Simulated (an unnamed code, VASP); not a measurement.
**Cross-check of SiTe2 between VASP and the unnamed code**

Wanted: the spread between two codes on one cell, functional and k mesh. The cell is taken from a series of runs on this material, whose earlier steps may have relaxed, scaled, displaced or heated it; both programs get it as it stands.

Calculated with the unnamed code; plane waves, with VASP 6.6.1 beside it; PBE.

## 1. Starting point

The cell holds 3 atoms: 1 Si and 2 Te. Cell: a = 3.576 Å, b = 3.576 Å, c = 31.000 Å, α = 90.0°, β = 90.0°, γ = 120.0°. Vacuum lies along c.

Structure file:

```xyz
3
Lattice="3.5763 0.0000 0.0000 -1.7881 3.0971 0.0000 0.0000 0.0000 31.0000" Properties=species:S:1:pos:R:3
Si    0.0000    2.0648   10.0000
Te    1.7881    1.0324   11.9056
Te    1.7881    1.0324    8.0944
```

## 2. VASP: zone-centre phonons, PBE

Second derivatives magnify differences that forces hide, and they need a tight electronic threshold.

Lines of VASP's logs that name or quote its potential files are left out.

INCAR

```
SYSTEM = SiTe2
PREC = Accurate
ENCUT = 500
EDIFF = 1E-08
NELM = 120
ISMEAR = 1
SIGMA = 0.15
LREAL = .FALSE.
ALGO = Normal
GGA = PE
NBANDS = 14
LORBIT = 11
LWAVE = .FALSE.
LCHARG = .FALSE.
ISIF = 2
LDIPOL = .TRUE.
IDIPOL = 3
DIPOL = 0.5 0.5 0.323
LVHAR = .TRUE.
IBRION = 8
LASPH = .TRUE.
GGA_COMPAT = .FALSE.
NELMDL = -8
KPAR = 2
```

POSCAR

```
SiTe2
1.0
    3.5762800656      0.0000000000      0.0000000000
   -1.7881400328      3.0971493879      0.0000000000
    0.0000000000      0.0000000000     31.0000000000
Si Te
1 2
Direct
    0.3333333333      0.6666666667      0.3225806452
    0.6666666666      0.3333333334      0.3840501299
    0.6666666666      0.3333333334      0.2611111605
```

KPOINTS

```
Automatic mesh
0
Gamma
18 18 1
0 0 0
```

PAW data sets: Si and Te (PBE family, release 64).

The run is started by

```console
mpirun -np 2 vasp_std
```

Numbers of over 12 decimals in the logs are rounded to 6 here.

The log of the run:

```text
[banner, memory and clock lines left out]
running    2 mpi-ranks, on    1 nodes
 distrk:  each k-point on    1 cores,    2 groups
 distr:  one band on    1 cores,    1 groups

 POSCAR found type information on POSCAR SiTe
 POSCAR found :  2 types and       3 ions
 LDA part: xc-table for (Slater+PW92), standard interpolation
 POSCAR, INCAR and KPOINTS ok, starting setup
 FFT: planning ... GRIDC
 FFT: planning ... GRID_SOFT
 FFT: planning ... GRID
 WAVECAR not read
 entering main loop
       N       E                     dE             d eps       ncg     rms          rms(c)
DAV:   1     0.103329180194E+03    0.10333E+03   -0.42623E+03  1036   0.736E+02
DAV:   2    -0.104683145885E+01   -0.10438E+03   -0.96725E+02  1712   0.125E+02
DAV:   3    -0.106411633887E+02   -0.95943E+01   -0.94541E+01  1386   0.466E+01
DAV:   4    -0.109043780657E+02   -0.26321E+00   -0.26247E+00  1400   0.968E+00
DAV:   5    -0.109139919024E+02   -0.96138E-02   -0.96133E-02  1628   0.195E+00
DAV:   6    -0.109140947385E+02   -0.10284E-03   -0.10284E-03  1458   0.176E-01
DAV:   7    -0.109140999647E+02   -0.52262E-05   -0.52261E-05  1674   0.351E-02
DAV:   8    -0.109141000469E+02   -0.82225E-07   -0.82181E-07  1512   0.355E-03    0.869E+00
DAV:   9    -0.108343280153E+02    0.79772E-01   -0.98774E-02  1294   0.234E+00    0.481E+00
DAV:  10    -0.108232745876E+02    0.11053E-01   -0.44991E-02  1418   0.121E+00    0.662E-01
DAV:  11    -0.108228992594E+02    0.37533E-03   -0.34456E-03  1448   0.370E-01    0.287E-01
DAV:  12    -0.108224937478E+02    0.40551E-03   -0.57751E-04  1434   0.139E-01    0.995E-02
DAV:  13    -0.108223913616E+02    0.10239E-03   -0.84345E-05  1452   0.523E-02    0.211E-02
DAV:  14    -0.108223891902E+02    0.21714E-05   -0.39598E-05  1354   0.287E-02    0.229E-02
[...]
DAV:  21    -0.108227013852E+02   -0.51269E-05   -0.93228E-08  1260   0.927E-04    0.211E-04
DAV:  22    -0.108227036340E+02   -0.22488E-05   -0.53516E-08  1296   0.668E-04    0.352E-04
DAV:  23    -0.108227055132E+02   -0.18792E-05   -0.31262E-08  1192   0.486E-04    0.227E-04
DAV:  24    -0.108227057789E+02   -0.26571E-06   -0.33983E-10  1018   0.105E-04    0.887E-05
DAV:  25    -0.108227062304E+02   -0.45151E-06   -0.37214E-09   930   0.181E-04    0.148E-04
DAV:  26    -0.108227062623E+02   -0.31847E-07    0.38620E-10  1036   0.580E-05    0.640E-05
DAV:  27    -0.108227062946E+02   -0.32362E-07    0.48310E-10   792   0.404E-05    0.406E-05
DAV:  28    -0.108227063028E+02   -0.82059E-08    0.57487E-10   918   0.198E-05
   1 F= -.10822706E+02 E0= -.10823742E+02  d E =0.310737E-02
 Linear response reoptimize wavefunctions to high precision
DAV:   1    -0.108227063039E+02   -0.11046E-08    0.60381E-10   934   0.818E-06
DAV:   2    -0.108227063039E+02    0.25466E-10    0.60746E-10   896   0.372E-06
 Linear response DOF=           4
 Linear response progress:
  Degree of freedom:   1/  4
       N       E                     dE             d eps       ncg     rms          rms(c)
RMM:   1    -0.160827476574E-01   -0.16083E-01    0.47912E-03 10601   0.722E-01
RMM:   2    -0.145658599419E-01    0.15169E-02   -0.97362E-04  7292   0.173E-01    0.627E-02
RMM:   3    -0.145457035005E-01    0.20156E-04   -0.39766E-05  7272   0.397E-02    0.359E-02
RMM:   4    -0.145422297640E-01    0.34737E-05   -0.12448E-05  7462   0.228E-02    0.416E-03
RMM:   5    -0.145377730120E-01    0.44568E-05   -0.68379E-07  7918   0.574E-03    0.165E-03
RMM:   6    -0.145339048983E-01    0.38681E-05   -0.68916E-08  7958   0.145E-03    0.431E-04
RMM:   7    -0.145341934241E-01   -0.28853E-06   -0.10559E-08  8147   0.484E-04    0.119E-04
RMM:   8    -0.145346365871E-01   -0.44316E-06   -0.13418E-08  8183   0.159E-04    0.238E-05
RMM:   9    -0.145345283477E-01    0.10824E-06    0.28806E-09  8319   0.527E-05    0.904E-06
RMM:  10    -0.145344943275E-01    0.34020E-07    0.45180E-09  8487   0.161E-05    0.261E-06
RMM:  11    -0.145344971952E-01   -0.28677E-08    0.93794E-11  7870   0.744E-06    0.731E-07
 first order change of Fermi-energy   0.86214E-05
 force on displaced ion       1 direction 1 :  -2.426  -0.000   0.000
 Linear response progress:
  Degree of freedom:   2/  4
       N       E                     dE             d eps       ncg     rms          rms(c)
RMM:   1    -0.368967949573E-01   -0.36897E-01    0.32749E-02  2509   0.958E-01
RMM:   2    -0.349331912550E-01    0.19636E-02   -0.23723E-03  1749   0.265E-01    0.240E-01
RMM:   3    -0.388269152955E-01   -0.38937E-02   -0.69671E-03  2086   0.237E-01    0.332E-01
RMM:   4    -0.298812490405E-01    0.89457E-02   -0.22629E-03  1944   0.143E-01    0.741E-02
RMM:   5    -0.299322745115E-01   -0.51025E-04   -0.33962E-04  1756   0.676E-02    0.266E-02
RMM:   6    -0.299375649223E-01   -0.52904E-05   -0.13827E-05  1792   0.167E-02    0.148E-02
RMM:   7    -0.299811163951E-01   -0.43551E-04   -0.11201E-05  1893   0.115E-02    0.313E-03
RMM:   8    -0.299800878972E-01    0.10285E-05   -0.84800E-07  1826   0.284E-03    0.177E-03
RMM:   9    -0.299956487167E-01   -0.15561E-04   -0.12181E-06  1869   0.303E-03    0.904E-04
RMM:  10    -0.300037198186E-01   -0.80711E-05   -0.93888E-07  1840   0.201E-03    0.512E-04
RMM:  11    -0.300082209167E-01   -0.45011E-05   -0.41873E-07  1887   0.152E-03    0.236E-04
RMM:  12    -0.300108597704E-01   -0.26389E-05   -0.16873E-07  1945   0.133E-03    0.153E-04
RMM:  13    -0.300103790864E-01    0.48068E-06   -0.75311E-08  1996   0.532E-04    0.117E-04
RMM:  14    -0.300099911300E-01    0.38796E-06   -0.94380E-08  1969   0.319E-04    0.435E-05
RMM:  15    -0.300092210680E-01    0.77006E-06   -0.35693E-08  1959   0.259E-04    0.399E-05
RMM:  16    -0.300088287352E-01    0.39233E-06   -0.77725E-08  1990   0.926E-05    0.246E-05
RMM:  17    -0.300085431758E-01    0.28556E-06   -0.25733E-08  1929   0.496E-05    0.528E-06
RMM:  18    -0.300084600148E-01    0.83161E-07   -0.14968E-08  1922   0.194E-05    0.219E-06
RMM:  19    -0.300084510151E-01    0.89997E-08   -0.52564E-09  1790   0.107E-05    0.182E-06
 first order change of Fermi-energy  -0.16728E-01
 force on displaced ion       1 direction 3 :   0.000   0.000   1.602
 Linear response progress:
  Degree of freedom:   3/  4
       N       E                     dE             d eps       ncg     rms          rms(c)
RMM:   1    -0.376810964751E-01   -0.37681E-01    0.26491E-02 10830   0.967E-01
RMM:   2    -0.371960203203E-01    0.48508E-03   -0.16343E-03  7453   0.253E-01    0.436E-02
RMM:   3    -0.371989823364E-01   -0.29620E-05   -0.91798E-05  7378   0.573E-02    0.337E-02
RMM:   4    -0.371891984138E-01    0.97839E-05   -0.85474E-06  7853   0.180E-02    0.202E-02
RMM:   5    -0.371836949989E-01    0.55034E-05   -0.27733E-06  7630   0.113E-02    0.211E-03
RMM:   6    -0.371802627562E-01    0.34322E-05   -0.26376E-07  8224   0.278E-03    0.926E-04
RMM:   7    -0.371777264452E-01    0.25363E-05   -0.86232E-08  8080   0.749E-04    0.264E-04
RMM:   8    -0.371775855302E-01    0.14092E-06   -0.24965E-08  8311   0.233E-04    0.192E-04
RMM:   9    -0.371776754613E-01   -0.89931E-07    0.13886E-08  8139   0.101E-04    0.718E-05
RMM:  10    -0.371778571710E-01   -0.18171E-06    0.19612E-08  8500   0.447E-05    0.105E-05
RMM:  11    -0.371778547087E-01    0.24623E-08    0.12185E-08  8416   0.155E-05    0.288E-06
 first order change of Fermi-energy   0.16170E-04
 force on displaced ion       2 direction 1 :  -1.411  -0.001  -0.000
 Linear response progress:
  Degree of freedom:   4/  4
       N       E                     dE             d eps       ncg     rms          rms(c)
RMM:   1    -0.897246219466E-01   -0.89725E-01    0.26198E-01  2985   0.161E+00
RMM:   2    -0.863257426694E-01    0.33989E-02   -0.46942E-03  1784   0.556E-01    0.317E-01
RMM:   3    -0.958289167055E-01   -0.95032E-02   -0.16508E-02  2089   0.373E-01    0.469E-01
RMM:   4    -0.762908759403E-01    0.19538E-01   -0.45134E-03  2033   0.212E-01    0.676E-02
RMM:   5    -0.762214180465E-01    0.69458E-04   -0.28498E-04  1815   0.666E-02    0.222E-02
RMM:   6    -0.762823028836E-01   -0.60885E-04   -0.93310E-06  1829   0.172E-02    0.161E-02
RMM:   7    -0.763999559212E-01   -0.11765E-03   -0.86543E-06  1876   0.122E-02    0.276E-03
RMM:   8    -0.764207874437E-01   -0.20832E-04   -0.50535E-07  1899   0.313E-03    0.208E-03
RMM:   9    -0.764877382617E-01   -0.66951E-04   -0.18592E-06  1807   0.456E-03    0.962E-04
RMM:  10    -0.764973442409E-01   -0.96060E-05   -0.13726E-07  1886   0.126E-03    0.734E-04
RMM:  11    -0.765253182868E-01   -0.27974E-04   -0.12613E-06  1826   0.286E-03    0.352E-04
RMM:  12    -0.765259228465E-01   -0.60456E-06    0.26745E-08  1958   0.541E-04    0.268E-04
RMM:  13    -0.765289700360E-01   -0.30472E-05   -0.31711E-07  1971   0.113E-03    0.161E-04
RMM:  14    -0.765297415672E-01   -0.77153E-06   -0.28609E-07  1964   0.340E-04    0.982E-05
RMM:  15    -0.765280230032E-01    0.17186E-05   -0.24658E-07  1978   0.646E-04    0.746E-05
RMM:  16    -0.765278108013E-01    0.21220E-06   -0.15932E-07  1978   0.918E-05    0.550E-05
RMM:  17    -0.765264656059E-01    0.13452E-05   -0.53921E-08  1978   0.123E-04    0.439E-05
RMM:  18    -0.765260102886E-01    0.45532E-06   -0.79764E-08  2011   0.874E-05    0.278E-05
RMM:  19    -0.765258154591E-01    0.19483E-06   -0.61393E-08  1955   0.311E-05    0.767E-06
RMM:  20    -0.765257212693E-01    0.94190E-07   -0.15939E-08  1968   0.157E-05    0.582E-06
RMM:  21    -0.765257145694E-01    0.66999E-08    0.46081E-10  1880   0.116E-05    0.227E-06
 first order change of Fermi-energy   0.61648E+00
 force on displaced ion       2 direction 3 :  -0.000  -0.000  -7.592
 Linear response finished
```

OUTCAR, selected parts (step 2):

```text
ion  position               nearest neighbor table
   1  0.333  0.667  0.323-   2 2.81   3 2.81   2 2.81   3 2.81   2 2.81   3 2.81
   2  0.667  0.333  0.384-   1 2.81   1 2.81   1 2.81
   3  0.667  0.333  0.261-   1 2.81   1 2.81   1 2.81

  LATTYP: Found a hexagonal cell.
 ALAT       =     3.5762800656
 C/A-ratio  =     8.6682249240

 Subroutine GETGRP returns: Found 12 space group operations
 (whereof  6 operations were pure point group operations)

The static configuration has the point symmetry C_3v.
 The point group associated with its full space group is D_3h.

 Found     37 irreducible k-points:

   k-points           NKPTS =     37   k-points in BZ     NKDIM =     37   number of bands    NBANDS=     14

   dimension x,y,z NGX =    28 NGY =   28 NGZ =  240
   dimension x,y,z NGXF=    56 NGYF=   56 NGZF=  480

   ENCUT  =  500.0 eV  36.75 Ry    6.06 a.u.   6.52  6.52 56.52*2*pi/ulx,y,z

   NELECT =      16.0000    total number of electrons

 k-points in reciprocal lattice and weights: Automatic mesh
   0.00000000  0.00000000  0.00000000       0.003
   0.05555556  0.00000000  0.00000000       0.019
   0.11111111  0.00000000  0.00000000       0.019
   0.16666667  0.00000000  0.00000000       0.019
   0.22222222 -0.00000000  0.00000000       0.019
   0.27777778  0.00000000  0.00000000       0.019
   0.33333333  0.00000000  0.00000000       0.019
   0.38888889  0.00000000  0.00000000       0.019
   0.44444444 -0.00000000  0.00000000       0.019
[...]
0.33333333  0.27777778  0.00000000       0.037
   0.33333333  0.33333333  0.00000000       0.006

 dipolmoment           0.000000      0.000000      0.000000 electrons x Angstroem

 average (electrostatic) potential at core
       1 -92.0560       2 -96.6359       3 -96.6359

  Total       -0.0054700     -0.0054700      0.0284776      0.0000000      0.0000000      0.0000000
  in kB       -0.0255237     -0.0255237      0.1328798      0.0000000      0.0000000      0.0000000
  external PRESSURE =       0.0272774 kB  Pullay stress =       0.0000000 kB

  energy-cutoff  :      500.00
  volume of cell :      343.36
      direct lattice vectors                 reciprocal lattice vectors
     3.576280066  0.000000000  0.000000000     0.279620159  0.161438774  0.000000000
    -1.788140033  3.097149388  0.000000000     0.000000000  0.322877548  0.000000000
     0.000000000  0.000000000 31.000000000     0.000000000  0.000000000  0.032258065

 POSITION                                       TOTAL-FORCE (eV/Angst)
 -----------------------------------------------------------------------------------
     -0.00000      2.06477     10.00000        -0.000000      0.000000     -0.000000
      1.78814      1.03238     11.90555         0.000000     -0.000000      0.008843
      1.78814      1.03238      8.09445         0.000000     -0.000000     -0.008843
 -----------------------------------------------------------------------------------
    total drift:                                0.000000     -0.000000      0.000005

 Eigenvectors and eigenvalues of the dynamical matrix
 ----------------------------------------------------

   1 f  =    4.912298 THz    30.864877 2PiTHz  163.856615 cm-1    20.315622 meV
             X         Y         Z           dx          dy          dz
     -0.000000  2.064766 10.000000     0.000000    0.000000    0.452222
      1.788140  1.032383 11.905554    -0.000000    0.000000   -0.630672
      1.788140  1.032383  8.094446     0.000000    0.000000   -0.630672

   2 f  =    4.841354 THz    30.419125 2PiTHz  161.490192 cm-1    20.022223 meV
             X         Y         Z           dx          dy          dz
     -0.000000  2.064766 10.000000    -0.000006   -0.949101    0.000000
      1.788140  1.032383 11.905554     0.000002    0.222719   -0.000000
      1.788140  1.032383  8.094446     0.000002    0.222719   -0.000000

   3 f  =    4.841354 THz    30.419125 2PiTHz  161.490192 cm-1    20.022223 meV
             X         Y         Z           dx          dy          dz
     -0.000000  2.064766 10.000000     0.949101   -0.000006    0.000000
      1.788140  1.032383 11.905554    -0.222719    0.000002    0.000000
      1.788140  1.032383  8.094446    -0.222719    0.000002    0.000000

   4 f  =    3.839465 THz    24.124071 2PiTHz  128.070772 cm-1    15.878745 meV
             X         Y         Z           dx          dy          dz
     -0.000000  2.064766 10.000000    -0.000000   -0.000000    0.000000
      1.788140  1.032383 11.905554     0.000000   -0.000000    0.707107
      1.788140  1.032383  8.094446    -0.000000   -0.000000   -0.707107

   5 f  =    1.755179 THz    11.028115 2PiTHz   58.546468 cm-1     7.258834 meV
             X         Y         Z           dx          dy          dz
     -0.000000  2.064766 10.000000    -0.000000    0.000000    0.000000
      1.788140  1.032383 11.905554    -0.000005   -0.707107   -0.000000
      1.788140  1.032383  8.094446     0.000005    0.707107   -0.000000

   6 f  =    1.755179 THz    11.028115 2PiTHz   58.546468 cm-1     7.258834 meV
             X         Y         Z           dx          dy          dz
     -0.000000  2.064766 10.000000    -0.000000    0.000000   -0.000000
      1.788140  1.032383 11.905554    -0.707107    0.000005   -0.000000
      1.788140  1.032383  8.094446     0.707107   -0.000005   -0.000000

   7 f/i=    0.000543 THz     0.003409 2PiTHz    0.018098 cm-1     0.002244 meV
             X         Y         Z           dx          dy          dz
     -0.000000  2.064766 10.000000    -0.128811   -0.287428   -0.000000
      1.788140  1.032383 11.905554    -0.274460   -0.612428    0.000000
      1.788140  1.032383  8.094446    -0.274460   -0.612428    0.000000

   8 f/i=    0.000543 THz     0.003409 2PiTHz    0.018098 cm-1     0.002244 meV
             X         Y         Z           dx          dy          dz
     -0.000000  2.064766 10.000000    -0.287428    0.128811    0.000000
      1.788140  1.032383 11.905554    -0.612428    0.274460    0.000000
      1.788140  1.032383  8.094446    -0.612428    0.274460   -0.000000

   9 f/i=    4.871478 THz    30.608396 2PiTHz  162.494998 cm-1    20.146803 meV
             X         Y         Z           dx          dy          dz
     -0.000000  2.064766 10.000000     0.000000    0.000000    0.891905
      1.788140  1.032383 11.905554     0.000000    0.000000    0.319769
      1.788140  1.032383  8.094446     0.000000    0.000000    0.319769

 ELASTIC MODULI CONTR FROM IONIC RELAXATION (kBar)
 Direction    XX          YY          ZZ          XY          YZ          ZX
 --------------------------------------------------------------------------------
 XX         -25.4739      0.5708    -57.1756     -0.0000     -0.0000     -0.0000
 YY           0.5708    -25.4739    -57.1756      0.0000      0.0000     -0.0000
 ZZ         -57.1756    -57.1756   -262.5411     -0.0000     -0.0000     -0.0000
 XY          -0.0000      0.0000     -0.0000    -13.0223     -0.0000     -0.0000
 YZ          -0.0000      0.0000     -0.0000     -0.0000     -7.3373     -0.0000
 ZX          -0.0000     -0.0000     -0.0000     -0.0000     -0.0000    -89.8018
 --------------------------------------------------------------------------------

 vacuum level on the upper side and lower side of the slab         2.679         2.679
```

Energies printed during the response cycles are not total energies of the cell.

## Rerun: the dipole correction in a response run

The input of VASP's phonon run in step 2 combines linear response (IBRION = 8) with the dipole correction (LDIPOL). VASP doesn't warn of that, but in this version the combination can spoil the modes that move atoms along the normal. The modes show it: a free slab can be moved in any direction at no cost, so three of them must be zero, yet only two lie within 10 cm⁻¹ of zero.

The rerun leaves the dipole correction out. Changes to INCAR:

```diff
-LDIPOL = .TRUE.
-IDIPOL = 3
-DIPOL = 0.5 0.5 0.323
-LVHAR = .TRUE.
-KPAR = 2
+KPAR = 8
```

KPAR shares the k points among the ranks. The runs side by side:

| run | LDIPOL |
| --- | --- |
| first run | on |
| rerun | off |
| finite displacements | on |

The modes in cm⁻¹, with imaginary ones negative and each column sorted, so that a row need not be the same vibration throughout:

| no. | first run | rerun | finite displacements |
| --- | --- | --- | --- |
| 1 | -162.5 | 0.0 | -0.1 |
| 2 | 0.0 | 0.0 | 0.0 |
| 3 | 0.0 | 0.0 | 0.0 |
| 4 | 58.5 | 58.5 | 58.3 |
| 5 | 58.5 | 58.5 | 58.3 |
| 6 | 128.1 | 128.1 | 127.8 |
| 7 | 161.5 | 161.5 | 161.5 |
| 8 | 161.5 | 161.5 | 161.5 |
| 9 | 163.9 | 165.0 | 165.1 |

Finite displacements (IBRION = 6) are an independent check, and do work with the dipole correction. Row by row, the rerun and that check differ by at most 0.3 cm⁻¹. The first run was on 2 MPI ranks of Intel Xeon Platinum 8488C (Sapphire Rapids), shared host. The new runs used another build of VASP 6.6.1, on 8 MPI ranks of AMD EPYC (Zen 3) in a virtual machine, shared host.

Row by row, the first run and the rerun differ most at no. 1 (-162.5 against 0.0 cm⁻¹). These values supersede the first ones. Other numbers and conclusions above still rest on the first settings, and may be off too.

(Part 1 of 2 ends here.)

[Lines on the potential files, build, host, timing and source positions are cut from VASP's logs without a mark.]

[Logs are printed without paths, hosts, clocks, repeated set-up lines and the standing remarks that a program may print on its own settings, such as how far it seeks lower states.]

[Hosts, paths, dates, database ids (printed as entryN), source tags and the programs' standing remarks are cut or masked in the printed files.]

[VASP runs that did not converge can be left out without a line of their own.]
